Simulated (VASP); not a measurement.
# A single sheet of CrBr2: what the settings do to the work function

Wanted: the error that each setting leaves in the work function or ionisation potential of a single sheet of CrBr2.

Main program and level: VASP 6.6.1; PBEsol, spin-polarised from a ferromagnetic start (one magnetic atom a cell); plane waves and PAW (Br, Cr), in the first sound run; inputs show where later runs differ.

### Step 1. Starting point

The cell holds 3 atoms: 2 Br and 1 Cr. Cell: a = 4.168 Å, b = 4.168 Å, c = 18.016 Å, α = 90.0°, β = 90.0°, γ = 52.1°. It derives from CrBr2. 1 sheet cut from a layered arrangement of the crystal. Vacuum lies along c.

Structure file:

```cif
data_structure
_symmetry_space_group_name_H-M 'P 1'
_symmetry_Int_Tables_number 1
_cell_length_a 4.1684
_cell_length_b 4.1684
_cell_length_c 18.0161
_cell_angle_alpha 90.000
_cell_angle_beta 90.000
_cell_angle_gamma 52.115
_cell_volume 247.06
loop_
_atom_site_label
_atom_site_type_symbol
_atom_site_fract_x
_atom_site_fract_y
_atom_site_fract_z
_atom_site_occupancy
Br1 Br 0.52609 0.52609 0.58371 1
Br2 Br 0.27981 0.27981 0.41629 1
Cr3 Cr 0.90295 0.90295 0.50000 1
```

### Step 2. The base run

The base run sets the number that all others are held against.

Input file INCAR:

```
SYSTEM = CrBr2
PREC = Normal
ENCUT = 350
EDIFF = 1E-06
NELM = 120
ISMEAR = 0
SIGMA = 0.05
LREAL = .FALSE.
ALGO = Normal
GGA = PS
NBANDS = 17
ISPIN = 2
MAGMOM = 0 0 3
LMAXMIX = 4
LORBIT = 11
LWAVE = .FALSE.
LCHARG = .FALSE.
KPAR = 4
IDIPOL = 3
LDIPOL = .TRUE.
DIPOL = 0.5 0.5 0.5
LVHAR = .TRUE.
LVACPOTAV = .TRUE.
NEDOS = 1500
```

Input file POSCAR:

```
CrBr2
1.0
    4.1683699850      0.0000000000      0.0000000000
    2.5597016450      3.2898686630      0.0000000000
    0.0000000000      0.0000000000     18.0160793074
Br Cr
2 1
Direct
    0.5260881120      0.5260881120      0.5837052070
    0.2798100870      0.2798100870      0.4162947930
    0.9029490990      0.9029490990      0.5000000000
```

Input file KPOINTS:

```
Automatic mesh
0
Gamma
8 8 1
0 0 0
```

Potentials, in the order of the species: Br and Cr (PBE family, release 64).

Started as:

```bash
mpirun -np 4 vasp_std
```

Log:

```text
[banner, memory and clock lines left out]
running    4 mpi-ranks, on    1 nodes
 distrk:  each k-point on    1 cores,    4 groups
 distr:  one band on    1 cores,    1 groups

 POSCAR found type information on POSCAR BrCr
 POSCAR found :  2 types and       3 ions
|                                                                             |
|               ----> ADVICE to this user running VASP <----                  |
|                                                                             |
|     You enforced a specific xc type in the INCAR file but a different       |
|     [... a line on the potential file left out ...]
|     I HOPE YOU KNOW WHAT YOU ARE DOING!                                     |
|                                                                             |

 LDA part: xc-table for (Slater+PW92), standard interpolation
 POSCAR, INCAR and KPOINTS ok, starting setup
 FFT: planning ... GRIDC
 FFT: planning ... GRID_SOFT
 FFT: planning ... GRID
 WAVECAR not read
 entering main loop
       N       E                     dE             d eps       ncg     rms          rms(c)
DAV:   1     0.141778092920E+03    0.14178E+03   -0.51179E+03  1428   0.618E+02
DAV:   2     0.816113998678E+01   -0.13362E+03   -0.12610E+03  1711   0.172E+02
DAV:   3    -0.148310065697E+02   -0.22992E+02   -0.22481E+02  2073   0.783E+01
DAV:   4    -0.156471109124E+02   -0.81610E+00   -0.81425E+00  1760   0.193E+01
DAV:   5    -0.156724381846E+02   -0.25327E-01   -0.25316E-01  2085   0.307E+00    0.109E+01
DAV:   6    -0.154665190545E+02    0.20592E+00   -0.10125E+01  2074   0.332E+01    0.906E+00
DAV:   7    -0.152251726847E+02    0.24135E+00   -0.76736E-01  1999   0.167E+01    0.454E+00
DAV:   8    -0.151142783536E+02    0.11089E+00   -0.25021E-01  2032   0.417E+00    0.210E+00
DAV:   9    -0.150234535262E+02    0.90825E-01   -0.57790E-02  2077   0.241E+00    0.790E-01
DAV:  10    -0.151358418175E+02   -0.11239E+00   -0.15400E-02  1927   0.819E-01    0.432E-01
DAV:  11    -0.152682513014E+02   -0.13241E+00   -0.39037E-02  1610   0.827E-01    0.321E-01
DAV:  12    -0.153763365677E+02   -0.10809E+00   -0.37995E-02  1752   0.884E-01    0.160E-01
DAV:  13    -0.154346824816E+02   -0.58346E-01   -0.11146E-02  1731   0.402E-01    0.918E-02
DAV:  14    -0.154610150439E+02   -0.26333E-01   -0.43069E-03  1878   0.234E-01    0.365E-02
DAV:  15    -0.154616122693E+02   -0.59723E-03   -0.20172E-04  1894   0.855E-02    0.162E-02
DAV:  16    -0.154617000274E+02   -0.87758E-04   -0.20365E-05  1727   0.243E-02    0.111E-02
DAV:  17    -0.154618616085E+02   -0.16158E-03   -0.28906E-05  1789   0.266E-02    0.491E-03
DAV:  18    -0.154620436734E+02   -0.18206E-03   -0.13656E-05  1869   0.156E-02    0.283E-03
DAV:  19    -0.154621213698E+02   -0.77696E-04   -0.53799E-06  1824   0.100E-02    0.196E-03
DAV:  20    -0.154621847751E+02   -0.63405E-04   -0.69825E-06  1710   0.982E-03    0.108E-03
DAV:  21    -0.154622091184E+02   -0.24343E-04   -0.18324E-06  1724   0.517E-03    0.644E-04
DAV:  22    -0.154622215170E+02   -0.12399E-04   -0.78463E-07  1490   0.344E-03    0.415E-04
DAV:  23    -0.154622264758E+02   -0.49588E-05   -0.36092E-07  1465   0.250E-03    0.228E-04
DAV:  24    -0.154622279556E+02   -0.14799E-05   -0.13673E-07  1377   0.169E-03    0.168E-04
DAV:  25    -0.154622287228E+02   -0.76711E-06   -0.29396E-08  1603   0.984E-04
|                                                                             |
|           W    W    AA    RRRRR   N    N  II  N    N   GGGG   !!!           |
|           W    W   A  A   R    R  NN   N  II  NN   N  G    G  !!!           |
|           W    W  A    A  R    R  N N  N  II  N N  N  G       !!!           |
|           W WW W  AAAAAA  RRRRR   N  N N  II  N  N N  G  GGG   !            |
|           WW  WW  A    A  R   R   N   NN  II  N   NN  G    G                |
|           W    W  A    A  R    R  N    N  II  N    N   GGGG   !!!           |
|                                                                             |
|     Did not find any points to average over, which means that no vacuum     |
|     field-free region was found. Please increase the size of  your cell     |
|     in the dimension of the dipole correction to obtain accurate            |
|     workfunction values.                                                    |
|                                                                             |

   1 F= -.15462229E+02 E0= -.15462229E+02  d E =-.114905E-10  mag=     4.0000
```

Wall time 15 s (4 MPI ranks of Intel Xeon 6975P-C (Granite Rapids), shared host); peak memory 1 GiB; 57 s of CPU time.

Lines that name or quote the potential files are left out of all logs, and their timing lines are given in words.

Parts of OUTCAR (step 2):

```text
ion  position               nearest neighbor table
   1  0.526  0.526  0.584-   3 2.55   3 2.55
   2  0.280  0.280  0.416-   3 2.55   3 2.55
   3  0.903  0.903  0.500-   2 2.55   2 2.55   1 2.55   1 2.55

  LATTYP: Found a base centered orthorhombic cell.
 ALAT       =     3.6621099994
 B/A-ratio  =     2.0450882145
 C/A-ratio  =     4.9195898840

 Subroutine GETGRP returns: Found  4 space group operations
 (whereof  2 operations were pure point group operations)

The static configuration has the point symmetry C_1h.
 The point group associated with its full space group is C_2h.

 Found     21 irreducible k-points:

   k-points           NKPTS =     21   k-points in BZ     NKDIM =     21   number of bands    NBANDS=     17

   dimension x,y,z NGX =    20 NGY =   20 NGZ =   84
   dimension x,y,z NGXF=    40 NGYF=   40 NGZF=  168

   ENCUT  =  350.0 eV  25.72 Ry    5.07 a.u.   6.36  6.36 27.48*2*pi/ulx,y,z

   NELECT =      20.0000    total number of electrons

 k-points in reciprocal lattice and weights: Automatic mesh
   0.00000000  0.00000000  0.00000000       0.016
   0.12500000  0.00000000  0.00000000       0.062
   0.25000000  0.00000000  0.00000000       0.062
   0.37500000  0.00000000  0.00000000       0.062
   0.50000000  0.00000000  0.00000000       0.031
   0.12500000  0.12500000  0.00000000       0.031
   0.25000000  0.12500000  0.00000000       0.062
   0.37500000  0.12500000  0.00000000       0.062
   0.50000000  0.12500000  0.00000000       0.062
[...]
-0.37500000  0.37500000  0.00000000       0.031
   0.50000000  0.50000000  0.00000000       0.016

 dipolmoment           0.000000      0.000000      0.000001 electrons x Angstroem

 average (electrostatic) potential at core
       1 -68.8370       2 -68.8371       3 -50.6460

 E-fermi :  -2.4734

 spin component 1
 k-point     1 :       0.0000    0.0000    0.0000
  band No.  band energies     occupation
    ...
      8      -5.0853      1.00000
      9      -4.1559      1.00000
     10      -3.7237      1.00000
     11      -3.6007      1.00000
     12      -2.7485      1.00000
     13      -1.7483      0.00000
     14       0.1953      0.00000
     15       0.9658      0.00000
     16       2.1516      0.00000
     17       2.3031      0.00000

 k-point     2 :       0.1250    0.0000    0.0000
  band No.  band energies     occupation
    ...
      8      -5.3080      1.00000
      9      -3.8767      1.00000
     10      -3.6898      1.00000
     11      -3.4761      1.00000
     12      -2.8546      1.00000
     13      -2.0419      0.00000
     14       0.7110      0.00000
     15       1.4444      0.00000
     16       2.3625      0.00000
     17       2.4943      0.00000

 k-point     3 :       0.2500    0.0000    0.0000
  band No.  band energies     occupation
    ...
      8      -5.4748      1.00000
      9      -3.7301      1.00000
     10      -3.6553      1.00000
     11      -3.3487      1.00000
     12      -2.9481      1.00000
     13      -2.1895      0.00000
     14       1.5745      0.00000
     15       1.8873      0.00000
     16       2.8322      0.00000
     17       2.9391      0.00000

 k-point     4 :       0.3750    0.0000    0.0000
  band No.  band energies     occupation
    ...
      8      -5.6284      1.00000
      9      -3.7882      1.00000
     10      -3.6725      1.00000
     11      -3.4521      1.00000
     12      -2.7871      1.00000
     13      -1.9526      0.00000
     14       1.4271      0.00000
     15       1.6362      0.00000
     16       3.5216      0.00000
     17       3.7439      0.00000

 k-point     5 :       0.5000    0.0000    0.0000
  band No.  band energies     occupation
    ...
      8      -5.6074      1.00000
      9      -3.8587      1.00000
     10      -3.7200      1.00000
     11      -3.4900      1.00000
     12      -2.7047      1.00000
     13      -1.7897      0.00000
     14       1.2101      0.00000
     15       1.4207      0.00000
     16       3.8172      0.00000
     17       4.2854      0.00000

 k-point     6 :       0.1250    0.1250    0.0000
  band No.  band energies     occupation
    ...
      8      -5.1673      1.00000
      9      -4.1599      1.00000
     10      -3.6779      1.00000
     11      -3.3725      1.00000
     12      -2.9300      1.00000
     13      -1.7610      0.00000
     14       0.5187      0.00000
     15       1.5690      0.00000
     16       2.2165      0.00000
     17       2.4573      0.00000

  Total       -1.1951959     -1.6471551     -1.1842390      0.2904413     -0.1584444     -0.3240327
  in kB       -7.7507649    -10.6816899     -7.6797105      1.8834926     -1.0275010     -2.1013302
  external PRESSURE =      -8.7040551 kB  Pullay stress =       0.0000000 kB

  energy-cutoff  :      350.00
  volume of cell :      247.06
      direct lattice vectors                 reciprocal lattice vectors
     4.168369985  0.000000000  0.000000000     0.239901929 -0.186657106  0.000000000
     2.559701645  3.289868663  0.000000000     0.000000000  0.303963502  0.000000000
     0.000000000  0.000000000 18.016079307     0.000000000  0.000000000  0.055505972

 POSITION                                       TOTAL-FORCE (eV/Angst)
 -----------------------------------------------------------------------------------
      3.53956      1.73076     10.51608        -0.107573     -0.052601     -0.376088
      1.88258      0.92054      7.50000         0.107573      0.052601      0.376088
      6.07511      2.97058      9.00804         0.000000      0.000000      0.000000
 -----------------------------------------------------------------------------------
    total drift:                                0.000107      0.000052      0.000076

  FREE ENERGIE OF THE ION-ELECTRON SYSTEM (eV)
  ---------------------------------------------------
  free  energy   TOTEN  =       -15.4622287228 eV

  energy  without entropy=      -15.4622287227  energy(sigma->0) =      -15.46222872

 vacuum level on the upper side and lower side of the slab         2.395         2.394

 total charge
# of ion       s       p       d       tot
------------------------------------------
    1        1.603   3.222   0.020   4.845
    2        1.603   3.222   0.020   4.845
    3        0.283   0.310   4.241   4.833
--------------------------------------------------
tot          3.489   6.754   4.281  14.524

 magnetization (x)
# of ion       s       p       d       tot
------------------------------------------
    1        0.000  -0.039   0.009  -0.029
    2        0.000  -0.039   0.009  -0.029
    3        0.058   0.034   3.662   3.754
--------------------------------------------------
tot          0.059  -0.045   3.681   3.695

[... 6 further parts left out ...]
```

The cell holds one magnetic atom, so no antiferromagnetic order fits into it. The gap is read on the k-mesh alone, so it is an upper bound where the band edges lie off the mesh. LASPH is off, so gradient terms of the non-spherical density inside the spheres are left out; for open d or f shells this can shift gaps and moments. The PAW data sets were made with PBE, which is usual practice but a small mismatch for other functionals. The data set Cr keeps the semicore shell frozen, which is cheaper and a little less accurate.

Numbers from this step:

* electronic cycles: 25
* electrons: 20
* free energy (TOTEN): -15.46 eV
* Fermi energy: -2.473 eV
* moment of the cell, from the last line of the log: 4 μB
* metallic: no
* dipole moment: 0, 0, 1.00e-6 e·Å
* vacuum levels: 2.395, 2.394 eV
* ionisation potentials of the upper and lower face: 5.073, 5.072 eV
* electron affinities of the upper and lower face: 4.602, 4.601 eV
* highest filled level below the vacuum: 5.073 eV
* gap on the k-mesh: 0.4714 eV
* least direct gap on the k-mesh: 0.6207 eV

Spin moment in the PAW sphere by atom:

```
atom  spin moment in the PAW sphere (μB)
 Br1                               -0.03
 Br2                               -0.03
 Cr3                                3.75
```

Zero at the Fermi level. Planar average of the electrostatic potential against height:

| height (Å) | planar average of the electrostatic potential (eV) |
| --- | --- |
| 0.0 | 4.87 |
| 0.5 | 4.87 |
| 1.0 | 4.87 |
| 1.5 | 4.87 |
| 2.0 | 4.87 |
| 2.5 | 4.87 |
| 3.0 | 4.87 |
| 3.5 | 4.87 |
| 4.0 | 4.87 |
| 4.5 | 4.87 |
| 5.0 | 4.85 |
| 5.5 | 4.80 |
| 6.0 | 4.53 |
| 6.5 | 3.23 |
| 7.0 | -2.98 |
| 7.5 | -6.57 |
| 8.0 | -5.04 |
| 8.5 | -2.62 |
| 9.0 | -3.87 |
| 9.5 | -2.68 |
| 10.0 | -4.90 |
| 10.5 | -6.59 |
| 11.0 | -3.21 |
| 11.5 | 3.15 |
| 12.0 | 4.51 |
| 12.5 | 4.80 |
| 13.0 | 4.85 |
| 13.5 | 4.87 |
| 14.0 | 4.87 |
| 14.5 | 4.87 |
| 15.0 | 4.87 |
| 15.5 | 4.87 |
| 16.0 | 4.87 |
| 16.5 | 4.87 |
| 17.0 | 4.87 |
| 17.5 | 4.87 |

Density of states in the PAW spheres, an atom over height of the layer and energy from the Fermi level.

Ten even steps from '0' (0.00 states/eV) to '9' (3.81 states/eV), each cell a mean:
```
030
000
040
040
090
020
000
000
101
414
313
212
212
212
111
101
000
000
000
000
000
000
```
Columns: height of the layer (Å) from 7.5 to 10.5; rows upwards: energy from the Fermi level (eV) from -7.9 to 0.5.

Force by atom:

| atom | x (eV/Å) | y (eV/Å) | z (eV/Å) | size |
| --- | --- | --- | --- | --- |
| Br1 | -0.108 | -0.053 | -0.376 | 0.395 |
| Br2 | 0.108 | 0.053 | 0.376 | 0.395 |
| Cr3 | 0.000 | 0.000 | 0.000 | 0.000 |

The highest filled level lies 5.07 eV below the vacuum at the upper face.

The map of layer states is cut here 0.5 eV above the Fermi level, so it leaves out the states above that.

### Rerun: LASPH was left off

The input of the single point in step 2 doesn't set LASPH, which is off by default. Inside the PAW spheres, exchange and correlation then miss part of what the density's non-spherical shape contributes. That usually matters most for d and f shells, such as those of Cr, and VASP doesn't warn of it.

The log of the same run has this warning:

```text
 -----------------------------------------------------------------------------
|                                                                             |
|           W    W    AA    RRRRR   N    N  II  N    N   GGGG   !!!           |
|           W    W   A  A   R    R  NN   N  II  NN   N  G    G  !!!           |
|           W    W  A    A  R    R  N N  N  II  N N  N  G       !!!           |
|           W WW W  AAAAAA  RRRRR   N  N N  II  N  N N  G  GGG   !            |
|           WW  WW  A    A  R   R   N   NN  II  N   NN  G    G                |
|           W    W  A    A  R    R  N    N  II  N    N   GGGG   !!!           |
|                                                                             |
|     Did not find any points to average over, which means that no vacuum     |
|     field-free region was found. Please increase the size of  your cell     |
|     in the dimension of the dipole correction to obtain accurate            |
|     workfunction values.                                                    |
|                                                                             |
 -----------------------------------------------------------------------------
```

Levels are measured from the potential in the vacuum, so it has to be flat there. Widening the vacuum shows whether it was wide enough.

The rerun turns LASPH on and has 16 Å more vacuum, with the slab unchanged. Its thresholds are tighter too, and the first input is also run with tightened thresholds, to tell their effect from the setting's. Gentler mixing helps it to converge. Changes to INCAR:

```diff
-EDIFF = 1E-06
+EDIFF = 1E-08
-NELM = 120
+NELM = 500
+AMIN = 0.01
+AMIX = 0.1
+BMIX = 1
+AMIX_MAG = 0.4
+BMIX_MAG = 1
+LASPH = .TRUE.
```

Started by `mpirun -np 4 vasp_std`, it ends with:

```text
DAV:  59    -0.154814731812E+02   -0.74066E-07   -0.38455E-10  1586   0.928E-05    0.178E-05
DAV:  60    -0.154814732546E+02   -0.73375E-07   -0.19317E-10  1266   0.829E-05    0.117E-05
DAV:  61    -0.154814732629E+02   -0.82409E-08   -0.26834E-11  1664   0.477E-05
```

The runs of the test:

| run | LASPH | cell height (Å) | gap (eV) | direct gap (eV) | largest atomic moment (μB) | valence top below the vacuum, lower face (eV) | wall time |
| --- | --- | --- | --- | --- | --- | --- | --- |
| first run | off | 18.0 | 0.471 | 0.621 | 3.754 | 5.072 | 15 s |
| tighter thresholds and a steadier solver | off | 18.0 | 0.471 | 0.621 | 3.754 | 5.074 | 84 s |
| test | on | 26.0 | 0.524 | 0.672 | 3.750 | 5.081 | 2.4 min |
| rerun | on | 34.0 | 0.524 | 0.672 | 3.750 | 5.081 | 3.5 min |

The last two rows agree within 0.001 eV and 0.001 μB, so these results are converged in these settings to about that. The rerun's log still has the warning on the vacuum. The first run was on 4 MPI ranks of Intel Xeon 6975P-C (Granite Rapids), shared host. The new runs used another build of VASP 6.6.1, on 4 MPI ranks of AMD EPYC (Zen 4) in a virtual machine, shared host.

Other runs of this study shared this setting, and were rerun too:

| run | quantity | first | rerun | wall time, on various hosts |
| --- | --- | --- | --- | --- |
| PBEsol single point, SIGMA 0.02 eV, with tighter thresholds too in the rerun | gap (eV) | 0.471 | 0.524 | 15 s (4 ranks) → 3.6 min (4 ranks) |
|  | direct gap (eV) | 0.621 | 0.672 |  |
| PBEsol single point, SIGMA 0.4 eV, with tighter thresholds too in the rerun | largest atomic moment (μB) | 3.751 | 3.748 | 15 s (4 ranks) → 3.5 min (4 ranks) |

The gap goes from 0.471 to 0.524 eV (+11.2 %) and the direct gap goes from 0.621 to 0.672 eV (+8.2 %). These values supersede the first ones. Other numbers and conclusions above still rest on the first settings, and may be off too.

(Continued in part 2 of 5.)

[Lines on the potential files, build, host, timing and source positions are cut from VASP's logs without a mark.]

[Logs are printed without paths, hosts, clocks, repeated set-up lines and the standing remarks that a program may print on its own settings, such as how far it seeks lower states.]

[Hosts, paths, dates, database ids (printed as entryN), source tags and the programs' standing remarks are cut or masked in the printed files.]

[Runs that stopped without an error message from VASP are left out.]

[In band tables of VASP the shares of atoms and orbitals are scaled to a sum of 1 inside the atoms' spheres.]
